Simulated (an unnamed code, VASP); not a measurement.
## SiGe3 in VASP and in the unnamed code

INCAR

```
PREC     = Accurate       # precision mode
ENCUT    = 600            # plane-wave cutoff, eV
EDIFF    = 1E-6           # SCF threshold, eV
ISMEAR   = 0              # smearing method
SIGMA    = 0.1            # smearing width, eV
LREAL    = F              # projectors in reciprocal space
LASPH    = T              # aspherical terms in the spheres
NELM     = 80             # most SCF steps
ALGO     = Normal         # electronic algorithm
ISIF     = 3              # what is computed and relaxed
LWAVE    = F              # write WAVECAR
LCHARG   = F              # write CHGCAR
GGA      = PE             # functional
IBRION   = 2              # ionic algorithm
NSW      = 100            # ionic steps
EDIFFG   = -0.01          # ionic threshold
```

KPOINTS

```
regular mesh
0
Gamma
  18 18 4
```

Contents of POSCAR:

```
SiGe3
1.0
    2.7868706927      0.0000000000      0.0000000000
   -1.3934353464      2.4135008169      0.0000000000
    0.0000000000      0.0000000000     11.1291573068
Si Ge
1 3
Direct
    0.0000000000      0.0000000000      0.0000000000
    0.0000000000      0.0000000000      0.2392527208
    0.0000000000      0.0000000000      0.5000000000
    0.0000000000      0.0000000000      0.7607472792
```

Input for the unnamed code:

```yaml
crystal:
  lattice:
    - [2.7868706927, 0.0, 0.0]
    - [-1.3934353464, 2.4135008169, 0.0]
    - [0.0, 0.0, 11.1291573068]
  atoms:
    - { symbol: Si, position: [0.0, 0.0, 0.0] }
    - { symbol: Ge, position: [0.0, 0.0, 0.2392527208] }
    - { symbol: Ge, position: [0.0, 0.0, 0.5] }
    - { symbol: Ge, position: [0.0, 0.0, 0.7607472792] }
basis:
  ecutwfc: 420
kpoints:
  mp_grid: { grid: [18, 18, 4] }
hamiltonian:
  xc: pbe
scf:
  occupations: { method: gaussian, width: 0.1 }
output:
  forces: true
  stress: true
  eigenvalues: true
  write_density: true
  write_potential: true
  elf: true
  volumetric_format: npy
relax:
  adjacent_minimum: "off"
  f_tol: 0.01
  max_steps: 80
  cell: { stress_tol: 0.05 }
```

Alike in both runs: task relaxation of cell and atoms; functional PBE; k mesh 18 × 18 × 4; occupations gaussian, width 0.1 eV; no spin polarisation.

```csv
,VASP,unnamed code
version,VASP 6.6.1,unnamed code
potentials or method,"VASP PAW PBE potentials, release 64 (Si, Ge_d), cutoff 600 eV","scalar-relativistic, plane waves, PAW"
valence electrons in the cell,46,46
```

VASP gave:

- gap on the k mesh at the Fermi level, each at its own relaxed structure (eV): none
- relaxed volume (Å³/atom): 18.27
- relaxed length of the cell vector where the two differ most in proportion (Å): 2.830

Task: Estimate the unnamed code's values.

Result: gap on the k mesh at the Fermi level, each at its own relaxed structure (eV): none; relaxed volume (Å³/atom): 18.27; relaxed length of the cell vector where the two differ most in proportion (Å): 2.829.

A gap of «none» marks a metal or a gap that the smearing closes.

Noted on VASP's run: too few bands were computed for a metal, which may touch its energy and stress.

Run times:

|  | VASP | unnamed code |
| --- | --- | --- |
| wall time | not given | 80 s |
| run on | 1 core | 1 thread |
| processor | Intel Xeon 6975P-C (Granite Rapids) | Intel Xeon at 2.7 GHz |
| launch command | `mpirun -np 1 vasp_std > vasp.out` | `dft run input.yaml --threads 1 --pin off --max-ram 2560MiB --backend cpu --events-out ev --progress --plain --runs-dir out` |

Each run was timed once on a shared host, so it is rough. The unnamed code's time covers its whole relaxation, of 6 steps. The unnamed code was a development build.

A second look at the settings:

There is a warning in the output of the VASP run above:

```
Your highest band is occupied at some k-points! Unless you are
performing a calculation for an insulator or semiconductor, without
unoccupied bands, you have included TOO FEW BANDS!! Please increase
the parameter NBANDS in file INCAR to ensure that the highest band
is unoccupied at all k-points. It is always recommended to include
a few unoccupied bands to accelerate the convergence of
molecular-dynamics runs (even for insulators or semiconductors),
since the presence of unoccupied bands improves wavefunction
prediction and helps to suppress 'band-crossings'.
```

With 27 bands the highest one wasn't always empty. A run without an empty band can't tell whether further states should be occupied, and if they should, its results are off.

So the calculation was run again with this line in the INCAR, and nothing else changed:

```
NBANDS = 38
```

The warning no longer appears.

|  | first run | second run |
| --- | --- | --- |
| relaxed volume per atom (Å³) | 18.27 | 18.29 |
| relaxed length of the first cell vector (Å) | 2.830 | 2.830 |

Here the values hardly move, which could only be known by checking.

Both runs used VASP 6.6.1, the later one in a build with local bug fixes.
